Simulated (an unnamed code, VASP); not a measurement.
# Cross-check of TiO2 between VASP and the unnamed code

Aim: how closely do two programs agree when they are given the same cell, functional and k mesh? The cell is taken from a series of runs on this material, whose earlier steps may have relaxed, scaled, displaced or heated it; both programs get it as it stands.

Calculated with the unnamed code; plane waves, with VASP 6.6.1 beside it; PBE.

## 1. Starting point

The cell holds 3 atoms: 1 Ti and 2 O. Its edges and angles: a = 3.026 Å, b = 3.026 Å, c = 28.700 Å, α = 90.0°, β = 90.0°, γ = 120.0°. Vacuum lies along c.

Structure file:

```cif
data_structure
_symmetry_space_group_name_H-M 'P 1'
_symmetry_Int_Tables_number 1
_cell_length_a 3.0257
_cell_length_b 3.0257
_cell_length_c 28.7000
_cell_angle_alpha 90.000
_cell_angle_beta 90.000
_cell_angle_gamma 120.000
_cell_volume 227.55
loop_
_atom_site_label
_atom_site_type_symbol
_atom_site_fract_x
_atom_site_fract_y
_atom_site_fract_z
_atom_site_occupancy
Ti1 Ti 0.33333 0.66667 0.34843 1
O2 O 0.66667 0.33333 0.38719 1
O3 O 0.66667 0.33333 0.30968 1
```

## 2. The unnamed code: zone-centre phonons, PBE

The unnamed code runs on its PAW soft_1 files.

Second derivatives magnify differences that forces hide, and they need a tight electronic threshold.

input.yaml

```yaml
crystal:
  lattice:
    - [3.0257328798, 0.0, 0.0]
    - [-1.5128664399, 2.620361539, 0.0]
    - [0.0, 0.0, 28.7]
  atoms:
    - { symbol: Ti, position: [0.3333333333, 0.6666666667, 0.3484320557] }
    - { symbol: O, position: [0.6666666667, 0.3333333333, 0.3871855367] }
    - { symbol: O, position: [0.6666666667, 0.3333333333, 0.3096785748] }
  periodic: [true, true, false]
kpoints:
  mp_grid: { grid: [12, 12, 1] }
hamiltonian:
  xc: pbe
  pseudopotentials: { kind: paw, paw: { folder: soft_1 } }
scf:
  occupations: { method: fixed }
output:
  eigenvalues: true
phonons:
  method: dfpt
```

The run is started by

```bash
dft run input.yaml --threads 4 --pin off --max-ram 16384MiB --backend cpu --events-out ev --progress --plain --runs-dir out
```

Numbers of over 12 decimals in the logs are rounded to 6 here.

What it wrote:

```text
Warning: crystal.symmetry: narrowed to the stabiliser of the run's FFT grids — unitary ops 12 → 6. A phonons.method: dfpt run fills in the rows of the dynamical matrix that it does not solve by its symmetry operations, which is exact only for operations that map its FFT grids onto themselves: filled in by any other, the frequencies could depend on the order in which like atoms are typed, or, by more than the grids' own error, on where the crystal sits among the grids' points. Excluded: 6 operations. The run can therefore solve more perturbations, solve them on more k-points, or both, and cost more. [rest of the remark cut]
Engine: dft, aarch64-unknown-linux-gnu
Pseudopotentials: kind: paw
Pseudopotential: Ti, paw, valence charge 12, recommended cutoff 420 eV (normal), soft_1/Ti.paw
Pseudopotential: O, paw, valence charge 6, recommended cutoff 420 eV (normal), soft_1/O.paw
Functional definition: PBE
  parameter kappa = 0.804
  parameter beta = 0.066725
  exchange = pbe_x(kappa = kappa, mu = beta*pi^2/3)
  correlation = pbe_c(beta = beta)
Crystal: 3 atoms, lattice volume = 227.548 Å³
Basis set: ecut = 420 eV, 4391 PW (Γ), exchange–correlation on 48×48×384 points (8 copies of the dense FFT grid, shifted against one another)
Bands: 16, of which v1, the nominal top of the filled ones, is band 12 counted from 1 (11 counted from 0)
Symmetry: 12 space group operations
k-points: 43 of 144 (irreducible under 2 space group operations, time reversal used)
Non-local potential: Ti, projectors of the file, l = 0: 3, l = 1: 2, l = 2: 3, l = 3: 1
Non-local potential: O, projectors of the file, l = 0: 2, l = 1: 2, l = 2: 1
PAW form: soft (Blöchl's): semilocal exchange-correlation on the pseudo side does not see the compensation charge
PAW one-centre angular grid: Ti, 590 points (default); XC on 64 Gauss nodes
PAW one-centre angular grid: O, 110 points (default); XC on 64 Gauss nodes
Initial density: superposition of atomic densities (neutral atoms: chi_scale 0, normalization atom)
Initial wavefunctions: pseudopotential atomic-orbital guess
Functional: x = pbe(κ = 0.804, μ = 0.219515), c = pbe(β = 0.066725)
SCF iter   1: F=—  HF=-3641.356514 eV  |F-HF|=—  |Δ(HF+E_count)|=         —  Δρ=9.06e-2  dr2=2.21e1  ethr=3.10e-3  ⟨swp⟩=6.8  Hψ=4087  notcnv=0  defer=57
preconditioner: auto → none  [insulator: Δε(μ)=4.579 eV  Ē_g=12.302 eV  n_scr=16 (ndim 8)  ℏωp=9.8 eV  f_vac=0.797  ε∞_Penn≈1.6]
SCF iter   2: F=—  HF=-3657.585535 eV  |F-HF|=—  |Δ(HF+E_count)|=    1.62e1  Δρ=3.14e-1  dr2=2.92e2  ethr=3.10e-3  ⟨swp⟩=6.7  Hψ=3255  notcnv=0  defer=71  recentre
SCF iter   3: F=—  HF=-3638.671549 eV  |F-HF|=—  |Δ(HF+E_count)|=    1.89e1  Δρ=5.83e-2  dr2=1.02e1  ethr=3.10e-3  ⟨swp⟩=5.5  Hψ=2854  notcnv=0  defer=51
SCF iter   4: F=—  HF=-3637.048463 eV  |F-HF|=—  |Δ(HF+E_count)|=    1.62e0  Δρ=2.49e-2  dr2=1.82e0  ethr=3.10e-3  ⟨swp⟩=3.4  Hψ=1892  notcnv=0  defer=41
SCF iter   5: F=—  HF=-3636.820348 eV  |F-HF|=—  |Δ(HF+E_count)|=   2.28e-1  Δρ=1.56e-2  dr2=6.75e-1  ethr=3.10e-3  ⟨swp⟩=3.6  Hψ=1766  notcnv=0  defer=38
SCF iter   6: F=—  HF=-3636.833040 eV  |F-HF|=—  |Δ(HF+E_count)|=   1.27e-2  Δρ=1.61e-2  dr2=8.15e-1  ethr=2.81e-3  ⟨swp⟩=1.8  Hψ=1101  notcnv=0  defer=25
SCF iter   7: F=—  HF=-3636.752384 eV  |F-HF|=—  |Δ(HF+E_count)|=   8.07e-2  Δρ=9.95e-3  dr2=3.07e-1  ethr=2.81e-3  ⟨swp⟩=2.5  Hψ=973  notcnv=0  defer=60
SCF iter   8: F=—  HF=-3636.717487 eV  |F-HF|=—  |Δ(HF+E_count)|=   3.49e-2  Δρ=2.75e-3  dr2=2.12e-2  ethr=1.28e-3  ⟨swp⟩=2.3  Hψ=1083  notcnv=0  defer=24
SCF iter   9: F=—  HF=-3636.717608 eV  |F-HF|=—  |Δ(HF+E_count)|=   1.21e-4  Δρ=8.04e-4  dr2=2.31e-3  ethr=8.85e-5  ⟨swp⟩=2.7  Hψ=1352  notcnv=0  defer=85
SCF iter  10: F=—  HF=-3636.717278 eV  |F-HF|=—  |Δ(HF+E_count)|=   3.30e-4  Δρ=3.01e-4  dr2=2.03e-4  ethr=9.62e-6  ⟨swp⟩=2.4  Hψ=1076  notcnv=0  defer=82
SCF iter  11: F=—  HF=-3636.717244 eV  |F-HF|=—  |Δ(HF+E_count)|=   3.49e-5  Δρ=1.91e-4  dr2=1.02e-4  ethr=8.46e-7  ⟨swp⟩=3.8  Hψ=1614  notcnv=0  defer=85
SCF iter  12: F=—  HF=-3636.717232 eV  |F-HF|=—  |Δ(HF+E_count)|=   1.16e-5  Δρ=5.85e-5  dr2=1.10e-5  ethr=4.26e-7  ⟨swp⟩=2.2  Hψ=821  notcnv=0  defer=73
SCF iter  13: F=—  HF=-3636.717229 eV  |F-HF|=—  |Δ(HF+E_count)|=   3.12e-6  Δρ=1.42e-5  dr2=4.77e-7  ethr=4.59e-8  ⟨swp⟩=2.8  Hψ=1130  notcnv=0  defer=66
SCF iter  14: F=—  HF=-3636.717300 eV  |F-HF|=—  |Δ(HF+E_count)|=   7.13e-5  Δρ=1.67e-6  dr2=3.81e-9  ethr=1.99e-9  ⟨swp⟩=3.3  Hψ=1456  notcnv=0  defer=64
SCF iter  15: F=—  HF=-3636.717300 eV  |F-HF|=—  |Δ(HF+E_count)|=  3.61e-10  Δρ=8.01e-7  dr2=1.08e-9  ethr=1.59e-11  ⟨swp⟩=4.0  Hψ=1721  notcnv=0  defer=64
SCF iter  16: F=-3636.717300 eV  HF=-3636.717300 eV  |F-HF|=7.28e-12  |Δ(HF+E_count)|=  1.51e-10  Δρ=1.12e-7  dr2=2.38e-11  ethr=1.00e-12  ⟨swp⟩=13.9  Hψ=6898  notcnv=0
SCF 1 converged in 16 iterations: F = -3636.717300 eV  dr2 = 2.38e-11
  greatest PAW one-centre occupation: 0.999 electrons in one spin orbital (limit 2), on the Ti atom at site 0 (counted from 0), in its partial waves of l = 0
DFPT response loops at Γ: preconditioner auto → none (the input reference at scf.mixing.eps_inf says where Resta's filter doesn't serve); β = 0.50; Broyden in place of MSR1
SCF converged after 16 iterations
Free energy (F): -3636.717300 eV
Harris-Foulkes:  -3636.717300 eV  (|F-HF|=7.28e-12)
Internal energy: -3636.717300 eV  (E = F + TS)
E sigma→0 (E₀):  -3636.717300 eV
Fermi energy:    -8.140524 eV
--- Per-component energies (eV) ---
  E_band       = -609.200675
  E_kinetic    = 609.213856
  E_local      = -41878.955343  (includes V_loc(G=0)·N_el)
  E_nonlocal   = 161.489046
  E_hartree    = 20539.928334
  E_xc         = -258.222847
  E_vxc        = -326.552359  (∫ρ·V_xc dr)
  E_paw        = -1363.453456  (= ΣΔE_a)
  E_vpaw       = -254.254479  (= ΣTr[D̂ρ^β])
  E_aug_tail   = 0.001378  (compensation charges beyond the density's cutoff)
  E_ewald      = 18553.281733
  E_smearing   = -0.000000  (= −TS)
  E_closure    = -0.000000  (closes the sum)
  Σ components = -3636.717300   (vs F -3636.717300, Δ=0.00e0)
--- Band table (eV; the first three rows and the last of 43) ---
  k-point 0: bands = [... 8 lower, -11.3224, -9.9790, -9.9790, -8.2870, -5.4789, -4.7362, -4.7362, -4.5100]
  k-point 1: bands = [... 8 lower, -11.2503, -10.0934, -10.0676, -8.2346, -5.6801, -4.7972, -4.6293, -4.5512]
  k-point 2: bands = [... 8 lower, -11.0496, -10.3723, -10.2928, -8.1627, -6.1379, -4.8557, -4.6619, -4.3965]
  k-point 42: bands = [... 8 lower, -11.3058, -10.6750, -10.2391, -8.3247, -7.2672, -5.5156, -4.4895, -4.4236]
--- Phonons (Γ-DFPT): 6 representative perturbations + reference, on 43 of 144 k-points (Σ response iterations 28) ---
  ASR residual: 2.400e-4 → 0.000e0 eV/Å²; symmetrization residual: 3.813e-6 eV/Å²
  The last average, over the group as it would stand without the narrowing to the FFT grids, took up to 2.584e-6 eV/Å² of the zone centre's force constants
  ASR residual per site (eV/Å²): 4.70e-5 2.40e-4 1.10e-4
  Γ frequencies (cm⁻¹): -381.32 -381.32 0.00 0.00 0.00 318.83 318.83 515.36 703.74
  non-analytic LO–TO correction: not included (Born effective charges unavailable; polar crystals: no LO–TO splitting at Γ)
```

Elapsed: 55 s, on 4 threads of Arm Neoverse N1, shared host; peak memory 0.95 GiB.

In the SCF lines HF is the Harris–Foulkes energy and dr2 the Hartree energy of the density residual, in eV; the loop may stop once dr2 is under the threshold and the program's other checks hold. Hψ counts applications of the Hamiltonian.

(Continued in part 2 of 2.)

[Lines on the potential files, build, host, timing and source positions are cut from VASP's logs without a mark.]

[Logs are printed without paths, hosts, clocks, repeated set-up lines and the standing remarks that a program may print on its own settings, such as how far it seeks lower states.]

[Hosts, paths, dates, database ids (printed as entryN), source tags and the programs' standing remarks are cut or masked in the printed files.]

[VASP runs that did not converge can be left out without a line of their own.]
